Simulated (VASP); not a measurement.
Here is a VASP 6.6.1 calculation.

Contents of POSCAR:

```
GaBAs2
1.0
    1.8475396863      1.0666775352      6.1299097905
   -1.8475396863      1.0666775352      6.1299097905
    0.0000000000     -2.1333550704      6.1299097905
B Ga As
1 1 2
Direct
    0.9981151055     -0.0018848945     -0.0018848945
    0.4993012127      0.4993012127      0.4993012127
    0.3668791379      0.3668791379      0.3668791379
    0.8857045439      0.8857045439      0.8857045439
```

INCAR.step1

```
  PREC = Accurate
  ENCUT = 500
  EDIFF = 1E-8
  ISMEAR = 0
  SIGMA = 0.01
  LREAL = False
  LASPH = True
  NELM = 60
  ALGO = Normal
  LWAVE = True
  LCHARG = False
  GGA = PE
```

INCAR.step2

```
  PREC = Accurate
  ENCUT = 500
  EDIFF = 1E-8
  ISMEAR = 0
  SIGMA = 0.01
  LREAL = False
  LASPH = True
  NELM = 1
  ALGO = Exact
  LWAVE = True
  LCHARG = False
  GGA = PE
  NBANDS = 513
  LOPTICS = True
  ISTART = 1
```

The input INCAR.step3:

```
  PREC = Accurate
  ENCUT = 500
  EDIFF = 1E-8
  ISMEAR = 0
  SIGMA = 0.01
  LREAL = False
  LASPH = True
  ALGO = EVGW0
  LWAVE = False
  LCHARG = False
  GGA = PE
  NELMGW = 1
  NBANDS = 513
  ENCUTGW = 200
  NOMEGA = 48
  PRECFOCK = Fast
  ISTART = 1
  NBANDSGW = 21
```

File KPOINTS:

```
Automatic mesh
0
Gamma
  4 4 4
```

Potentials or basis: VASP PAW PBE potentials, release 64 (B_GW, Ga_d_GW, As_GW).

Launch:

```sh
$ cat potpaw_PBE.64/B_GW/POTCAR potpaw_PBE.64/Ga_d_GW/POTCAR potpaw_PBE.64/As_GW/POTCAR > POTCAR
$ cp INCAR.step1 INCAR
$ mpirun -np 1 vasp_std > vasp.out
$ cp INCAR.step2 INCAR
$ mpirun -np 1 vasp_std > vasp.out
$ cp INCAR.step3 INCAR
$ mpirun -np 1 vasp_std > vasp.out
```

Q: Estimate the quasiparticle gap.

A: 1.05 eV.

Q: Estimate the least direct quasiparticle gap.

A: 1.06 eV.

Q: Estimate the band gap of the starting levels on the mesh.

A: 0.33 eV.

Q: What does it give for the least direct gap of the starting levels on the mesh?

A: 0.33 eV.

Caveat: the k points lie up to 0.50 Å⁻¹ apart; screening cutoff and mesh are small and nothing is extrapolated, so the quasiparticle values aren't converged.

The VASP run behind this (4 atoms in its input) took 2.7 h on one MPI rank of Intel Xeon 6975P-C (Granite Rapids). The host was shared with other jobs, which can slow a run.

A second look at the settings:

The output of the VASP run above holds a warning:

```
Automatic setting of frequency mesh for GW failed. Frequency mesh
properly not suitable for determining QP energies. Consider
increasing number of kpoints.
```

The frequency grid, with NOMEGA = 48 and OMEGAMAX left to VASP, is too coarse for a Kohn–Sham gap of 0.33 eV. The warning speaks of k-points, but it appears when OMEGAMAX/NOMEGA is more than about half the Kohn–Sham gap, and a denser frequency grid ends it on the same k mesh.

The run was repeated with these lines in the INCAR, and nothing else changed:

```
NOMEGA = 208
OMEGAMAX = 30
```

The warning no longer appears. A third run, with NOMEGA = 320, tests whether that is enough.

|  | first run | second run | third run |
| --- | --- | --- | --- |
| quasiparticle gap (eV) | 1.05 | 1.01 | 1.00 |
| least direct quasiparticle gap (eV) | 1.06 | 1.02 | 1.00 |

Here the coarse grid did little harm: the three values of the gap lie within 0.05 eV, and those of the direct gap within 0.06 eV. That could only be known by checking. The k mesh, the bands and the response cutoff are unchanged, so this says nothing about their convergence.

All runs used VASP 6.6.1, the later ones in a build with local bug fixes that don't change this comparison. The second took 93 min on one core of an Intel Xeon 6975P-C, on a shared host.
